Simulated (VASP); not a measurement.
# Y3N (L12 type) (Pm-3m) in VASP: relaxation of cell and atoms with PBE

Aim: the relaxation of cell and atoms of Y3N (L12 type) with PBE.

Program: VASP 6.6.1. These are calculated values, not measurements. Logs are shortened: lines on timing, memory, paths and dates and some standing lists are left out, and cuts for length are marked.

## Step 1: The cell of the first run

It takes space group Pm-3m (No. 221, cubic). The conventional cell has a = 4.609 Å, b = 4.609 Å, c = 4.609 Å, α = 90.00°, β = 90.00°, γ = 90.00°. N (site symmetry m-3m) has 12 Y at 3.26 Å within 4.3 Å. Y (site symmetry 4/mmm) has 4 N at 3.26 Å and 8 Y at 3.26 Å within 4.3 Å.

## Step 2: Relaxation of cell and atoms, PBE

The input, INCAR:

```
PREC = Accurate ; ENCUT = 600
EDIFF = 1E-6 ; ISMEAR = -1
SIGMA = 0.05 ; LREAL = False
LASPH = True ; NELM = 60
ALGO = Normal ; ISIF = 3
LWAVE = False ; LCHARG = False
GGA = PE ; IBRION = 2
NSW = 70 ; EDIFFG = -0.005
```

The input, KPOINTS:

```
regular mesh
0
Gamma
  8 8 8
```

The input, POSCAR:

```
Y3N
1.0
    4.6094638181      0.0000000000      0.0000000000
    0.0000000000      4.6094638181      0.0000000000
    0.0000000000      0.0000000000      4.6094638181
N Y
1 3
Direct
    0.0000000000      0.0000000000      0.0000000000
    0.0000000000      0.5000000000      0.5000000000
    0.5000000000      0.0000000000      0.5000000000
    0.5000000000      0.5000000000      0.0000000000
```

Potentials or basis: VASP PAW PBE potentials, release 64 (N, Y_sv).

Started as:

```sh
> cat potpaw_PBE.64/N/POTCAR potpaw_PBE.64/Y_sv/POTCAR > POTCAR
> mpirun -np 1 vasp_std > vasp.out
```

OUTCAR:

```text
PREC = Accurate
   ENCUT = 600
   EDIFF = 1E-6
   ISMEAR = -1
   LREAL = False
   LASPH = True
   NELM = 60
   ISIF = 3
   GGA = PE
   IBRION = 2
   NSW = 70
   EDIFFG = -0.005

 ion  position               nearest neighbor table
   1  0.000  0.000  0.000-
   2  0.000  0.500  0.500-   3 3.26   4 3.26   4 3.26   3 3.26   3 3.26   4 3.26   4 3.26   3 3.26

   3  0.500  0.000  0.500-   2 3.26   4 3.26   4 3.26   2 3.26   4 3.26   4 3.26   2 3.26   2 3.26

   4  0.500  0.500  0.000-   2 3.26   3 3.26   2 3.26   3 3.26   3 3.26   3 3.26   2 3.26   2 3.26

  LATTYP: Found a simple cubic cell.
 ALAT       =     4.6094638181

  Lattice vectors:

 A1 = (   4.6094638181,   0.0000000000,   0.0000000000)
 A2 = (   0.0000000000,   4.6094638181,   0.0000000000)
 A3 = (   0.0000000000,   0.0000000000,   4.6094638181)

Analysis of symmetry for initial positions (statically):
=====================================================================
 Subroutine PRICEL returns:
 Original cell was already a primitive cell.

 Routine SETGRP: Setting up the symmetry group for a
 simple cubic supercell.

 Subroutine GETGRP returns: Found 48 space group operations
 (whereof 48 operations were pure point group operations)
 out of a pool of 48 trial point group operations.

The static configuration has the point symmetry O_h .

Analysis of symmetry for dynamics (positions and initial velocities):
=====================================================================
 Subroutine PRICEL returns:
 Original cell was already a primitive cell.

 Routine SETGRP: Setting up the symmetry group for a
 simple cubic supercell.

 Subroutine GETGRP returns: Found 48 space group operations
 (whereof 48 operations were pure point group operations)
 out of a pool of 48 trial point group operations.

The dynamic configuration has the point symmetry O_h .

 Subroutine INISYM returns: Found 48 space group operations
 (whereof 48 operations are pure point group operations),
 and found     1 'primitive' translations

----------------------------------------------------------------------------------------

                                     Primitive cell

  volume of cell :      97.9380

  direct lattice vectors                    reciprocal lattice vectors
     4.609463818  0.000000000  0.000000000     0.216944972  0.000000000  0.000000000
     0.000000000  4.609463818  0.000000000     0.000000000  0.216944972  0.000000000
     0.000000000  0.000000000  4.609463818     0.000000000  0.000000000  0.216944972

  length of vectors
     4.609463818  4.609463818  4.609463818     0.216944972  0.216944972  0.216944972

  position of ions in fractional coordinates (direct lattice)
     0.000000000  0.000000000  0.000000000
     0.000000000  0.500000000  0.500000000
     0.500000000  0.000000000  0.500000000
     0.500000000  0.500000000  0.000000000

  ion indices of the primitive-cell ions
   primitive index   ion index
                 1           1
                 2           2
                 3           3
                 4           4

----------------------------------------------------------------------------------------

 KPOINTS: regular mesh

Automatic generation of k-mesh.
 Grid dimensions read from file:
 generate k-points for:    8    8    8

 Generating k-lattice:

  Cartesian coordinates                     Fractional coordinates (reciprocal lattice)
     0.027118122  0.000000000  0.000000000     0.125000000  0.000000000  0.000000000
     0.000000000  0.027118122  0.000000000     0.000000000  0.125000000  0.000000000
     0.000000000  0.000000000  0.027118122     0.000000000  0.000000000  0.125000000

  Length of vectors
     0.027118122  0.027118122  0.027118122

  Shift w.r.t. Gamma in fractional coordinates (k-lattice)
     0.000000000  0.000000000  0.000000000

 Subroutine IBZKPT returns following result:
 ===========================================

 Found     35 irreducible k-points:

 Following reciprocal coordinates:
            Coordinates               Weight
  0.000000  0.000000  0.000000      1.000000
  0.125000  0.000000  0.000000      6.000000
  0.250000  0.000000  0.000000      6.000000
  0.375000  0.000000  0.000000      6.000000
  0.500000  0.000000  0.000000      3.000000
  0.125000  0.125000  0.000000     12.000000
[... 16 lines left out ...]
  0.375000  0.375000  0.125000     24.000000
  0.500000  0.375000  0.125000     24.000000
 [... further k-points ...]
   k-points           NKPTS =     35   k-points in BZ     NKDIM =     35   number of bands    NBANDS=     23
   number of dos      NEDOS =    301   number of ions     NIONS =      4
   total plane-waves  NPLWV =  64000
   dimension x,y,z NGX =    40 NGY =   40 NGZ =   40
   dimension x,y,z NGXF=    80 NGYF=   80 NGZF=   80
   ions per type =               1   3
   NGX,Y,Z   is equivalent  to a cutoff of  14.43, 14.43, 14.43 a.u.
   NGXF,Y,Z  is equivalent  to a cutoff of  28.85, 28.85, 28.85 a.u.
 SYSTEM =  unknown system
   PREC   = accura    normal or accurate (medium, high low for compatibility)
   ISTART =      0    job   : 0-new  1-cont  2-samecut
   ICHARG =      2    charge: 1-file 2-atom 10-const
   ISPIN  =      1    spin polarized calculation?
   LNONCOLLINEAR =      F non collinear calculations
   LSORBIT =      F    spin-orbit coupling
   LASPH  =      T    aspherical Exc in radial PAW
   ENCUT  =  600.0 eV  44.10 Ry    6.64 a.u.   9.21  9.21  9.21*2*pi/ulx,y,z
   NELM   =     60;   NELMIN=  2; NELMDL= -5     # of ELM steps
   EDIFF  = 0.1E-05   stopping-criterion for ELM
   LREAL  =      F    real-space projection
   EDIFFG = -.5E-02   stopping-criterion for IOM
   NSW    =     70    number of steps for IOM
   IBRION =      2    ionic relax: 0-MD 1-quasi-New 2-CG
   NFREE  =      1    steps in history (QN), initial steepest desc. (CG)
   ISIF   =      3    stress and relaxation
   ISYM   =      2    0-nonsym 1-usesym 2-fastsym
   POTIM  = 0.5000    time-step for ionic-motion
   TEBEG  =    0.0;   TEEND  =   0.0 temperature during run
   PSTRESS=    0.0 pullay stress
   NELECT =      38.0000    total number of electrons
   NUPDOWN=      -1.0000    fix difference up-down
   EMIN   =  10.00;   EMAX   =-10.00  energy-range for DOS
   EFERMI =   0.00;   METHOD = LEGACY
   ISMEAR =    -1;   SIGMA  =   0.05  broadening in eV -4-tet -1-fermi 0-gaus
   EFERMI_NEDOS =   21; number of points for ismear=-14 and -15
   IALGO  =     38    algorithm
   IMIX   =      4    mixing-type and parameters
     AMIX     =   0.40;   BMIX     =  1.00
     AMIX_MAG =   1.60;   BMIX_MAG =  1.00
  volume/ion in A,a.u.               =      24.48       165.23
  Fermi-wavevector in a.u.,A,eV,Ry     =   1.194040  2.256409 19.398262  1.425732
  Thomas-Fermi vector in A             =   2.330040
   LORBIT       =      0    0 simple, 1 ext, 2 COOP (PROOUT), +10 PAW based schemes
   GGA     = PE    functional components
   LHFCALC =     F    Hartree Fock is set to
   AEXX    =    0.0000 exact exchange contribution
   IVDW    =     0    specifies the selected vdW correction
   LEPSILON=     F    determine dielectric tensor
   LRPA    =     F    only Hartree local field effects (RPA)
 conjugate gradient relaxation of ions
 non-spin polarized calculation
  energy-cutoff  :      600.00
  volume of cell :       97.94
 maximum number of plane-waves:      3328
 NGX is ok and might be reduce to    40
   NGX = 19   NGY = 19   NGZ = 19

--------------------------------------- Ionic step        1  -------------------------------------------

 number of electron      38.0000005 magnetization

 Free energy of the ion-electron system (eV)
  ---------------------------------------------------
  ext. energy  EPLUGINS =         0.00000000
  ---------------------------------------------------
  free energy    TOTEN  =       -24.50222193 eV

  energy without entropy =      -24.44151401  energy(sigma->0) =      -24.47186797

 E-fermi :   3.6261     XC(G=0):  -9.8874

 val. band max:        3.6120260408   @ k =   0.3750   0.2500   0.0000
 cond. band min:       3.6330023180   @ k =   0.3750   0.3750   0.0000
 fundamental gap:      0.0209762772
 Fermi energy:         3.6260675887

 k-point     1 :       0.0000    0.0000    0.0000
  band No.  band energies     occupation
      1     -39.1764      2.00000
      2     -38.9735      2.00000
      3     -38.9735      2.00000
      4     -19.5426      2.00000
      5     -19.5426      2.00000
      6     -19.5426      2.00000
[... 15 lines left out ...]
     22       2.8530      2.00000
     23       2.8530      2.00000
[... 696 lines left out ...]
 POSITION                                       TOTAL-FORCE (eV/Angst)
 -----------------------------------------------------------------------------------
      0.00000      0.00000      0.00000         0.000000     -0.000000      0.000000
      0.00000      2.21363      2.21363         0.000000      0.000000      0.000000
      2.21363     -0.00000      2.21363         0.000000      0.000000      0.000000
      2.21363      2.21363     -0.00000        -0.000000     -0.000000      0.000000
 -----------------------------------------------------------------------------------
    total drift:                               -0.000000     -0.000000     -0.000000

  FREE ENERGIE OF THE ION-ELECTRON SYSTEM (eV)
  ---------------------------------------------------
  free  energy   TOTEN  =       -24.6672397950 eV

  energy  without entropy=      -24.6193909488  energy(sigma->0) =      -24.64331537

--------------------------------------- Ionic step        4  -------------------------------------------

 number of electron      38.0000000 magnetization

 Free energy of the ion-electron system (eV)
  ---------------------------------------------------
  ext. energy  EPLUGINS =         0.00000000
  ---------------------------------------------------
  free energy    TOTEN  =       -24.66732592 eV

  energy without entropy =      -24.61958675  energy(sigma->0) =      -24.64345633

 E-fermi :   4.4008     XC(G=0): -10.4109

 val. band max:        4.3961380150   @ k =   0.2500   0.1250   0.1250
 cond. band min:       4.4135971372   @ k =   0.2500   0.2500   0.0000
 fundamental gap:      0.0174591222
 Fermi energy:         4.4008194935

 k-point     1 :       0.0000    0.0000    0.0000
  band No.  band energies     occupation
      1     -38.2334      2.00000
      2     -37.9071      2.00000
      3     -37.9071      2.00000
      4     -18.7647      2.00000
      5     -18.7647      2.00000
      6     -18.7647      2.00000
[... 15 lines left out ...]
     22       3.3790      2.00000
     23       3.3790      2.00000
[... 620 lines left out ...]
 POSITION                                       TOTAL-FORCE (eV/Angst)
 -----------------------------------------------------------------------------------
      0.00000      0.00000      0.00000         0.000000     -0.000000      0.000000
      0.00000      2.21181      2.21181         0.000000      0.000000      0.000000
      2.21181     -0.00000      2.21181         0.000000      0.000000      0.000000
      2.21181      2.21181     -0.00000        -0.000000     -0.000000      0.000000
 -----------------------------------------------------------------------------------
    total drift:                               -0.000000     -0.000000     -0.000000

  FREE ENERGIE OF THE ION-ELECTRON SYSTEM (eV)
  ---------------------------------------------------
  free  energy   TOTEN  =       -24.6673259154 eV

  energy  without entropy=      -24.6195867462  energy(sigma->0) =      -24.64345633

 reached required accuracy - stopping structural energy minimisation
```

Run time: 3 min. Hardware: 1 thread of Intel Xeon 6975P-C (Granite Rapids), shared host; peak memory 0.32 GiB.

Results:

| Quantity | Value |
| --- | --- |
| Free energy | -24.6673 eV |
| Relaxed volume | 21.64 Å³/atom |
| Relaxed cell | a = 4.424 Å, b = 4.424 Å, c = 4.424 Å, α = 90.00°, β = 90.00°, γ = 90.00° |
| Space group after relaxing (to 0.1 Å) | Pm-3m (No. 221) |
| Energy gained by relaxing | 41.3 meV/atom |
| Ionic steps | 4 |
| Pressure after relaxing | 0.0 GPa |

The path:
| step | energy change (eV) | largest force (eV/Å) | pressure (GPa) | volume (Å³) |
| --- | --- | --- | --- | --- |
| 1 | 0.0000 | 0.0000 | -4.09 | 97.94 |
| 2 | -0.1531 | 0.0000 | -1.32 | 89.35 |
| 3 | -0.1650 | 0.0000 | -0.10 | 86.78 |
| 4 | -0.1651 | 0.0000 | -0.01 | 86.56 |

Final structure:
```xyz
4
Lattice="4.4236 0.0000 0.0000 0.0000 4.4236 0.0000 0.0000 0.0000 4.4236" Properties=species:S:1:pos:R:3 pbc="T T T"
N     0.0000    0.0000    0.0000
Y     0.0000    2.2118    2.2118
Y     2.2118    0.0000    2.2118
Y     2.2118    2.2118    0.0000
```

Levels at points of the mesh, in eV from the Fermi level:
```csv
k point,band 17,band 18,band 19,band 20,band 21,band 22
"(0.00, 0.00, 0.00)",-1.94,-1.30,-1.30,-1.21,-1.02,-1.02
"(0.50, 0.00, 0.00)",-2.04,-0.52,0.35,0.54,1.00,1.59
"(0.50, 0.50, 0.00)",-0.40,-0.08,-0.08,0.43,1.70,1.70
"(0.50, 0.50, 0.50)",-1.71,-1.71,-1.71,0.12,1.57,1.57
```

Caveat: the highest band isn't always empty, so the run may have too few bands.

A closer look at the VASP input:

There is a warning in the output of the VASP run above:

```
Your highest band is occupied at some k-points! Unless you are
performing a calculation for an insulator or semiconductor, without
unoccupied bands, you have included TOO FEW BANDS!! Please increase
the parameter NBANDS in file INCAR to ensure that the highest band
is unoccupied at all k-points. It is always recommended to include
a few unoccupied bands to accelerate the convergence of
molecular-dynamics runs (even for insulators or semiconductors),
since the presence of unoccupied bands improves wavefunction
prediction and helps to suppress 'band-crossings'.
```

With 23 bands the highest one wasn't always empty. A run without an empty band can't tell whether further states should be occupied, and if they should, its results are off.

The run was repeated with this line in the INCAR, all else as before:

```
NBANDS = 33
```

The warning no longer appears.

|  | first run | second run |
| --- | --- | --- |
| energy per atom, σ → 0 (eV) | -6.1609 | -6.1609 |
| relaxed volume per atom (Å³) | 21.64 | 21.63 |
| relaxed length of the first cell vector (Å) | 4.424 | 4.423 |

Here the values hardly move, which could only be known by checking.

Both runs used VASP 6.6.1, the later one in a build with local bug fixes. The second took 281 s on one core of an Intel Xeon 6975P-C, on a shared host.
